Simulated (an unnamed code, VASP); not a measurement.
# PtSe2: VASP beside the unnamed code, part 2 of 2

Wanted: the spread between two codes on one cell, functional and k mesh. The cell is taken from a series of runs on this material, whose earlier steps may have relaxed, scaled, displaced or heated it; both programs get it as it stands.

VASP 6.6.1 and the unnamed code.

So far: The structure; VASP: zone-centre phonons, PBE, pair 1.

### 3. The unnamed code: zone-centre phonons, PBE, pair 1

Level of this step: the unnamed code beside VASP: Kohn-Sham DFT, plane waves, PBE (unnamed code).

The unnamed code runs on its PAW soft_1 files.

The same cell, functional and mesh now go to the unnamed code, which takes its cutoff from its data sets.

Contents of input.yaml:

```yaml
crystal:
  lattice:
    - [3.7106739225, 0.0, 0.0]
    - [-1.8553369612, 3.213537882, 0.0]
    - [0.0, 0.0, 29.9272]
  atoms:
    - { symbol: Pt, position: [0.0, 0.0, 0.3341441899] }
    - { symbol: Se, position: [0.3333333333, 0.6666666667, 0.3785491706] }
    - { symbol: Se, position: [0.6666666667, 0.3333333333, 0.2897392092] }
  periodic: [true, true, false]
kpoints:
  mp_grid: { grid: [9, 9, 1] }
hamiltonian:
  xc: pbe
  pseudopotentials: { kind: paw, paw: { folder: soft_1 } }
scf:
  occupations: { method: fixed }
output:
  eigenvalues: true
phonons:
  method: dfpt
```

Started as:

```console
$ dft run input.yaml --threads 4 --pin off --max-ram 16384MiB --backend cpu --events-out ev --progress --plain --runs-dir out
```

Numbers of over 12 decimals in the logs are rounded to 6 here.

The program printed:

```text
Warning: crystal.symmetry: narrowed to the stabiliser of the run's FFT grids — unitary ops 12 → 6. A phonons.method: dfpt run fills in the rows of the dynamical matrix that it does not solve by its symmetry operations, which is exact only for operations that map its FFT grids onto themselves: filled in by any other, the frequencies could depend on the order in which like atoms are typed, or, by more than the grids' own error, on where the crystal sits among the grids' points. Excluded: 6 operations. The run can therefore solve more perturbations, solve them on more k-points, or both, and cost more. [rest of the remark cut]
Engine: dft, aarch64-unknown-linux-gnu
Pseudopotentials: kind: paw
Pseudopotential: Pt, paw, valence charge 18, recommended cutoff 420 eV (normal), soft_1/Pt.paw
Pseudopotential: Se, paw, valence charge 16, recommended cutoff 420 eV (normal), soft_1/Se.paw
Functional definition: PBE
  parameter kappa = 0.804
  parameter beta = 0.066725
  exchange = pbe_x(kappa = kappa, mu = beta*pi^2/3)
  correlation = pbe_c(beta = beta)
Crystal: 3 atoms, lattice volume = 356.864 Å³
Basis set: ecut = 420 eV, 7049 PW (Γ), exchange–correlation on 50×50×432 points (8 copies of the dense FFT grid, shifted against one another)
Bands: 30, of which v1, the nominal top of the filled ones, is band 25 counted from 1 (24 counted from 0)
Symmetry: 12 space group operations
k-points: 25 of 81 (irreducible under 2 space group operations, time reversal used)
Non-local potential: Pt, projectors of the file, l = 0: 3, l = 1: 2, l = 2: 2, l = 3: 1
Non-local potential: Se, projectors of the file, l = 0: 2, l = 1: 2, l = 2: 3, l = 3: 1
PAW form: soft (Blöchl's): semilocal exchange-correlation on the pseudo side does not see the compensation charge
PAW one-centre angular grid: Pt, 590 points (default); XC on 64 Gauss nodes
PAW one-centre angular grid: Se, 590 points (default); XC on 64 Gauss nodes
Initial density: superposition of atomic densities (neutral atoms: chi_scale 0, normalization atom)
Initial wavefunctions: pseudopotential atomic-orbital guess
Functional: x = pbe(κ = 0.804, μ = 0.219515), c = pbe(β = 0.066725)
SCF iter   1: F=—  HF=-23464.876396 eV  |F-HF|=—  |Δ(HF+E_count)|=         —  Δρ=3.39e-2  dr2=4.49e0  ethr=3.10e-3  ⟨swp⟩=6.1  Hψ=3122  notcnv=0  defer=74
preconditioner: auto → Resta (q_TF=auto, 1.966 Å⁻¹)  ε∞=2.0  [insulator: Δε(μ)=1.609 eV  Ē_g=9.302 eV  n_scr=24 (ndim 8)  ℏωp=9.2 eV  f_vac=0.786  ε∞_Penn≈2.0  vacuum switching on, ρ_ref=6.3e-3 e/Å³]
SCF iter   2: F=—  HF=-23464.702634 eV  |F-HF|=—  |Δ(HF+E_count)|=   1.74e-1  Δρ=2.13e-2  dr2=3.34e0  ethr=3.10e-3  ⟨swp⟩=4.2  Hψ=2037  notcnv=0  defer=75
SCF iter   3: F=—  HF=-23464.080679 eV  |F-HF|=—  |Δ(HF+E_count)|=   6.22e-1  Δρ=8.19e-3  dr2=9.46e-2  ethr=3.10e-3  ⟨swp⟩=3.0  Hψ=1487  notcnv=0  defer=75
SCF iter   4: F=—  HF=-23464.063997 eV  |F-HF|=—  |Δ(HF+E_count)|=   1.67e-2  Δρ=7.18e-4  dr2=8.51e-4  ethr=1.89e-4  ⟨swp⟩=3.0  Hψ=1481  notcnv=0  defer=75
SCF iter   5: F=—  HF=-23464.063919 eV  |F-HF|=—  |Δ(HF+E_count)|=   7.85e-5  Δρ=2.27e-4  dr2=1.47e-4  ethr=1.70e-6  ⟨swp⟩=3.6  Hψ=1726  notcnv=0  defer=75
SCF iter   6: F=—  HF=-23464.063981 eV  |F-HF|=—  |Δ(HF+E_count)|=   6.22e-5  Δρ=7.28e-5  dr2=2.23e-5  ethr=2.94e-7  ⟨swp⟩=4.0  Hψ=1854  notcnv=0  defer=75
SCF iter   7: F=—  HF=-23464.063982 eV  |F-HF|=—  |Δ(HF+E_count)|=   1.24e-6  Δρ=1.81e-5  dr2=1.47e-6  ethr=4.46e-8  ⟨swp⟩=2.8  Hψ=1351  notcnv=0  defer=75
SCF iter   8: F=—  HF=-23464.064085 eV  |F-HF|=—  |Δ(HF+E_count)|=   1.03e-4  Δρ=6.16e-6  dr2=8.12e-8  ethr=2.94e-9  ⟨swp⟩=3.0  Hψ=1642  notcnv=0  defer=75
SCF iter   9: F=—  HF=-23464.064085 eV  |F-HF|=—  |Δ(HF+E_count)|=   9.36e-8  Δρ=1.80e-6  dr2=1.45e-8  ethr=1.62e-10  ⟨swp⟩=4.0  Hψ=1846  notcnv=0  defer=75
SCF iter  10: F=-23464.064085 eV  HF=-23464.064085 eV  |F-HF|=1.09e-9  |Δ(HF+E_count)|=   4.75e-9  Δρ=1.62e-7  dr2=9.94e-11  ethr=1.00e-12  ⟨swp⟩=25.3  Hψ=8522  notcnv=0
SCF 1 converged in 10 iterations: F = -23464.064085 eV  dr2 = 9.94e-11
  greatest PAW one-centre occupation: 1.000 electrons in one spin orbital (limit 2), on the Pt atom at site 0 (counted from 0), in its partial waves of l = 0
DFPT response loops at Γ: preconditioner auto → none (the input reference at scf.mixing.eps_inf says where Resta's filter doesn't serve); β = 0.50; Broyden in place of MSR1
SCF converged after 10 iterations
Free energy (F): -23464.064085 eV
Harris-Foulkes:  -23464.064085 eV  (|F-HF|=1.09e-9)
Internal energy: -23464.064085 eV  (E = F + TS)
E sigma→0 (E₀):  -23464.064085 eV
Fermi energy:    -5.649254 eV
--- Per-component energies (eV) ---
  E_band       = -1846.527406
  E_kinetic    = 816.130065
  E_local      = -123654.445955  (includes V_loc(G=0)·N_el)
  E_nonlocal   = -504.477028
  E_hartree    = 61321.345707
  E_xc         = -401.984856
  E_vxc        = -451.381089  (∫ρ·V_xc dr)
  E_paw        = -13744.473687  (= ΣΔE_a)
  E_vpaw       = -695.044966  (= ΣTr[D̂ρ^β])
  E_aug_tail   = 0.000382  (compensation charges beyond the density's cutoff)
  E_ewald      = 52703.841286
  E_smearing   = -0.000000  (= −TS)
  E_closure    = 0.000000  (closes the sum)
  Σ components = -23464.064085   (vs F -23464.064085, Δ=0.00e0)
--- Band table (eV; the first three rows and the last of 25) ---
  k-point 0: bands = [... 21 lower, -6.9594, -6.3254, -5.6493, -5.6493, -2.7112, -2.7112, -1.1604 (-1.1604°), -0.4373, ... 1 higher]
  k-point 1: bands = [... 21 lower, -7.3468, -6.1091, -5.7499, -5.6526, -3.4901, -2.8934, -0.7322 (-0.7324°), -0.2395, ... 1 higher]
  k-point 2: bands = [... 21 lower, -7.8358, -6.0801, -5.9076, -5.8736, -4.2988, -3.1080, -0.0182 (-0.0188°), 0.1298, ... 1 higher]
  k-point 24: bands = [... 21 lower, -7.8240, -7.3076, -6.9518, -5.9430, -4.1656, -3.4682, 0.4130 (0.4131°), 0.9675, ... 1 higher]
  ° read free of the cell's end (the report's vacuum.weakly_bound_levels)
--- Phonons (Γ-DFPT): 6 representative perturbations + reference, on 25 of 81 k-points (Σ response iterations 29) ---
  ASR residual: 1.416e-4 → 0.000e0 eV/Å²; symmetrization residual: 8.730e-5 eV/Å²
  The last average, over the group as it would stand without the narrowing to the FFT grids, took up to 3.019e-6 eV/Å² of the zone centre's force constants
  ASR residual per site (eV/Å²): 1.42e-4 8.75e-5 8.51e-5
  Γ frequencies (cm⁻¹): 0.00 0.00 0.00 171.30 171.30 198.96 218.94 218.94 223.50
  non-analytic LO–TO correction: not included (Born effective charges unavailable; polar crystals: no LO–TO splitting at Γ)
```

Elapsed: 54 s, on 4 threads of Arm Neoverse V2, shared host; peak memory 1.3 GiB.

In the SCF lines HF is the Harris–Foulkes energy and dr2 the Hartree energy of the density residual, in eV; the loop may stop once dr2 is under the threshold and the program's other checks hold. Hψ counts applications of the Hamiltonian.

### 4. Differences

Known differences besides the potentials themselves: fixed occupations in the unnamed code, narrow Gaussian smearing in VASP; the unnamed code cuts the interaction across the vacuum, VASP repeats the sheet with a dipole correction (LDIPOL); the data sets hold 50 valence electrons in the unnamed code (on its PAW soft_1 files) and 22 in VASP; the cutoff is 420 eV in the unnamed code and 500 eV in VASP. Total energies have different zeros and are not compared.

Compared:

```
                  quantity  unnamed  VASP  difference
optical mode 1 to 2 (cm⁻¹)   171.3  171.3     -0.03 %
     optical mode 3 (cm⁻¹)   199.0  199.6     -0.33 %
optical mode 4 to 5 (cm⁻¹)   218.9  219.4     -0.20 %
     optical mode 6 (cm⁻¹)   223.5  225.0     -0.66 %
```

Modes are paired by rising frequency, not by their patterns, so a pair may set unlike modes beside each other; they are those without the splitting of longitudinal modes. Where the cell holds vacuum, a pressure given here is an average over it and none of the material.

### 5. VASP: zone-centre phonons, PBE, pair 2

Second derivatives magnify differences that forces hide, and they need a tight electronic threshold.

Contents of INCAR:

```
SYSTEM = PtSe2
PREC = Accurate
ENCUT = 500
EDIFF = 1E-08
NELM = 120
ISMEAR = 0
SIGMA = 0.01
LREAL = .FALSE.
ALGO = Normal
GGA = PE
NBANDS = 17
LASPH = .TRUE.
LORBIT = 11
LWAVE = .FALSE.
LCHARG = .FALSE.
ISIF = 2
LDIPOL = .TRUE.
IDIPOL = 3
DIPOL = 0.5 0.5 0.334
LVHAR = .TRUE.
IBRION = 8
GGA_COMPAT = .FALSE.
EFERMI = MIDGAP
NELMDL = -8
KPAR = 2
```

Contents of POSCAR:

```
PtSe2
1.0
    3.6731923677      0.0000000000      0.0000000000
   -1.8365961838      3.2459978606      0.0000000000
    0.0000000000      0.0000000000     29.9272000000
Pt Se
1 2
Direct
    0.0000000000      0.0000000000      0.3341441899
    0.3311323909      0.6622647817      0.3785544470
    0.6688676091      0.3377352183      0.2897339328
```

Contents of KPOINTS:

```
Automatic mesh
0
Gamma
9 9 1
0 0 0
```

The projector-augmented-wave data sets are Pt and Se (PBE family, release 64).

Started as:

```console
$ mpirun -np 2 vasp_std
```

The program printed:

```text
[... set-up lines as in an earlier step ...]
 entering main loop
       N       E                     dE             d eps       ncg     rms          rms(c)
DAV:   1     0.172615499772E+03    0.17262E+03   -0.65467E+03   850   0.869E+02
DAV:   2     0.435802479460E+01   -0.16826E+03   -0.16034E+03  1449   0.155E+02
DAV:   3    -0.148347327132E+02   -0.19193E+02   -0.19098E+02  1075   0.680E+01
DAV:   4    -0.151310029332E+02   -0.29627E+00   -0.29576E+00  1152   0.101E+01
[...]
DAV:  30    -0.142852519454E+02   -0.12655E-06   -0.18139E-09   837   0.197E-04    0.218E-04
DAV:  31    -0.142852519968E+02   -0.51442E-07   -0.19303E-10   870   0.143E-04    0.199E-05
DAV:  32    -0.142852520010E+02   -0.41646E-08    0.69063E-10   898   0.497E-05
   1 F= -.14285252E+02 E0= -.14285252E+02  d E =0.000000E+00
 Linear response reoptimize wavefunctions to high precision
DAV:   1    -0.142852520089E+02   -0.78990E-08    0.72962E-10   737   0.249E-05
DAV:   2    -0.142852520089E+02   -0.63665E-11    0.78034E-10   918   0.592E-06
 Linear response DOF=           6
 Linear response progress:
[...]
RMM:   9    -0.752848747469E-01    0.23127E-06    0.56531E-10  1552   0.151E-04    0.416E-05
RMM:  10    -0.752848068776E-01    0.67869E-07    0.11384E-08  1541   0.803E-05    0.179E-05
RMM:  11    -0.752848165246E-01   -0.96470E-08    0.14776E-08  1553   0.489E-05    0.526E-06
 first order change of Fermi-energy  -0.88890E+00
 force on displaced ion       2 direction 2 :  -0.000  -8.006   0.064
 Linear response progress:
  Degree of freedom:   6/  6
       N       E                     dE             d eps       ncg     rms          rms(c)
RMM:   1    -0.122857720042E+00   -0.12286E+00    0.13944E-02  2314   0.157E+00
RMM:   2    -0.111494822591E+00    0.11363E-01   -0.48017E-03  1484   0.409E-01    0.248E-01
RMM:   3    -0.109918535860E+00    0.15763E-02   -0.15636E-02  1552   0.447E-01    0.240E-01
RMM:   4    -0.107240320024E+00    0.26782E-02   -0.20486E-03  1487   0.187E-01    0.875E-02
[...]
RMM:  24    -0.107597036984E+00   -0.10813E-07   -0.53179E-08  1447   0.183E-05    0.156E-07
RMM:  25    -0.107597048579E+00   -0.11595E-07   -0.44686E-08  1453   0.184E-05    0.102E-07
RMM:  26    -0.107597048914E+00   -0.33477E-09   -0.44466E-08  1445   0.183E-05    0.447E-08
 first order change of Fermi-energy   0.29440E+00
 force on displaced ion       2 direction 3 :   0.000   0.070 -10.001
 Linear response finished
```

Hardware: 2 MPI ranks of Intel Xeon Platinum 8375C at 2.90GHz (Ice Lake), shared host.

From OUTCAR (step 5):

```text
  Total        1.0676328      0.2836963     -0.0154722      0.0000000      0.0004009      0.0000000
  in kB        4.7937405      1.2738148     -0.0694711      0.0000000      0.0018001      0.0000000
  external PRESSURE =       1.9993614 kB  Pullay stress =       0.0000000 kB

 POSITION                                       TOTAL-FORCE (eV/Angst)
 -----------------------------------------------------------------------------------
      0.00000      0.00000     10.00000         0.000000      0.000000      0.000000
      0.00000      2.14971     11.32907         0.000000      0.000233     -0.000625
      1.83660      1.09629      8.67093        -0.000000     -0.000233      0.000625
 -----------------------------------------------------------------------------------
    total drift:                                0.000000     -0.000001     -0.000016

[... 2 further parts left out ...]
```

### 6. The unnamed code: zone-centre phonons, PBE, pair 2

The same cell, functional and mesh now go to the unnamed code, which takes its cutoff from its data sets.

The cell is taken from a series of runs on this material, whose earlier steps may have relaxed, scaled, displaced or heated it; both programs get it as it stands.

input.yaml, the sections that differ from step 3:

```yaml
crystal:
  lattice:
    - [3.6731923677, 0.0, 0.0]
    - [-1.8365961838, 3.2459978606, 0.0]
    - [0.0, 0.0, 29.9272]
  atoms:
    - { symbol: Pt, position: [0.0, 0.0, 0.3341441899] }
    - { symbol: Se, position: [0.3311323909, 0.6622647817, 0.378554447] }
    - { symbol: Se, position: [0.6688676091, 0.3377352183, 0.2897339328] }
  periodic: [true, true, false]
# kpoints, hamiltonian, scf, output, phonons: as in step 3
```

Started as:

```console
$ dft run input.yaml --threads 4 --pin off --max-ram 16384MiB --backend cpu --events-out ev --progress --plain --runs-dir out
```

The program printed:

```text
[...]
Crystal: 3 atoms, lattice volume = 356.827 Å³
Basis set: ecut = 420 eV, 7001 PW (Γ), exchange–correlation on 50×50×432 points (8 copies of the dense FFT grid, shifted against one another)
Bands: 30, of which v1, the nominal top of the filled ones, is band 25 counted from 1 (24 counted from 0)
Symmetry: 4 space group operations
[...]
k-point 24: bands = [... 21 lower, -7.7553, -7.3506, -6.9416, -5.9324, -4.1883, -3.4101, 0.3323 (0.3324°), 0.9720, ... 1 higher]
  ° read free of the cell's end (the report's vacuum.weakly_bound_levels)
[...]
ASR residual: 3.799e-4 → 0.000e0 eV/Å²; symmetrization residual: 2.229e-5 eV/Å²
[...]
ASR residual per site (eV/Å²): 3.80e-4 1.04e-4 1.07e-4
  Γ frequencies (cm⁻¹): 0.00 0.00 0.00 170.17 172.20 198.97 216.88 220.59 223.49
[...]
[key lines of the parts left out:]
SCF converged after 11 iterations
Free energy (F): -23464.060053 eV
Fermi energy:    -5.574377 eV
```

The job ended after 71 s (4 threads of Arm Neoverse V2, shared host; peak memory 1.3 GiB).

### 7. Differences

What differs besides the data sets and the points named for the pairs above, as far as they apply: the data sets hold 50 valence electrons in the unnamed code (on its PAW soft_1 files) and 22 in VASP. Total energies have different zeros and are not compared.

Compared:

```
             quantity  unnamed  VASP  difference
optical mode 1 (cm⁻¹)   170.2  170.2     -0.04 %
optical mode 2 (cm⁻¹)   172.2  172.3     -0.05 %
optical mode 3 (cm⁻¹)   199.0  199.7     -0.37 %
optical mode 4 (cm⁻¹)   216.9  217.4     -0.24 %
optical mode 5 (cm⁻¹)   220.6  221.1     -0.22 %
optical mode 6 (cm⁻¹)   223.5  225.0     -0.69 %
```

Modes are paired by rising frequency, not by their patterns, so a pair may set unlike modes beside each other; they are those without the splitting of longitudinal modes. Where the cell holds vacuum, a pressure given here is an average over it and none of the material.

### 8. What came out

- r.m.s. difference of the optical zone-centre modes, each program's sorted by frequency (zone-centre phonons, PBE, pair 1): 0.72 cm⁻¹
- difference in optical mode 6 (zone-centre phonons, PBE, pair 1): -0.7 %
- r.m.s. difference of the optical zone-centre modes, each program's sorted by frequency (zone-centre phonons, PBE, pair 2): 0.76 cm⁻¹
- difference in optical mode 6 (zone-centre phonons, PBE, pair 2): -0.7 %

The r.m.s. difference of the optical zone-centre modes, each program's sorted by frequency is 0.72 cm⁻¹ (zone-centre phonons, PBE, pair 1). The data sets hold unlike numbers of valence electrons (50 in the unnamed code and 22 in VASP), so part of the differences may come from the potentials. Among the rows given in per cent, the largest difference of the zone-centre phonons, PBE, pair 1 pair is in optical mode 6, -0.7 %. Among the rows given in per cent, the largest difference of the zone-centre phonons, PBE, pair 2 pair is in optical mode 6, -0.7 %. Such differences can come from data sets, numerical settings and the points named under the comparisons, not from the functional's error against experiment.

### A check: the dipole correction in a response run

The input of VASP's phonon run in step 5 combines linear response (IBRION = 8) with the dipole correction (LDIPOL). VASP doesn't warn of that, but in this version the combination can spoil the modes that move atoms along the normal.

The rerun leaves the dipole correction out. Changes to INCAR:

```diff
-LDIPOL = .TRUE.
-IDIPOL = 3
-DIPOL = 0.5 0.5 0.334
-LVHAR = .TRUE.
-KPAR = 2
+KPAR = 8
```

KPAR shares the k points among the ranks. The runs of the test:

| run | LDIPOL |
| --- | --- |
| first run | on |
| rerun | off |
| finite displacements | on |

The modes in cm⁻¹, with imaginary ones negative and each column sorted, so that a row need not be the same vibration throughout:

| no. | first run | rerun | finite displacements | unnamed code, unchanged |
| --- | --- | --- | --- | --- |
| 1 | -4.7 | -0.1 | -0.1 | 0.0 |
| 2 | -0.1 | -0.1 | 0.0 | 0.0 |
| 3 | 0.0 | 0.0 | 0.0 | 0.0 |
| 4 | 170.2 | 170.2 | 170.2 | 170.2 |
| 5 | 172.3 | 172.3 | 172.3 | 172.2 |
| 6 | 199.7 | 199.5 | 199.3 | 199.0 |
| 7 | 217.4 | 217.4 | 217.4 | 216.9 |
| 8 | 221.1 | 221.1 | 221.1 | 220.6 |
| 9 | 225.0 | 224.1 | 224.0 | 223.5 |

Finite displacements (IBRION = 6) are an independent check, and do work with the dipole correction. Row by row, the rerun and that check differ by at most 0.2 cm⁻¹. The first run was on 2 MPI ranks of Intel Xeon Platinum 8375C at 2.90GHz (Ice Lake), shared host. The new runs used another build of VASP 6.6.1, on 8 MPI ranks of AMD EPYC (Zen 4) in a virtual machine, shared host.

Other runs of this study shared this setting, and were rerun too (modes are numbered from the lowest):

| run | quantity | first | rerun |
| --- | --- | --- | --- |
| PBE phonon run, first cell vector 3.711 Å | mode 1 (cm⁻¹) | -4.7 | 0.0 |
|  | mode 9 (cm⁻¹) | 225.0 | 224.0 |

Row by row, the first run and the rerun differ by at most 4.7 cm⁻¹. Row by row, the rerun and the unnamed code differ by at most 0.6 cm⁻¹. The other numbers above are still those of the first settings.

[Lines on the potential files, build, host, timing and source positions are cut from VASP's logs without a mark.]

[Logs are printed without paths, hosts, clocks, repeated set-up lines and the standing remarks that a program may print on its own settings, such as how far it seeks lower states.]

[Hosts, paths, dates, database ids (printed as entryN), source tags and the programs' standing remarks are cut or masked in the printed files.]

[VASP runs that did not converge can be left out without a line of their own.]
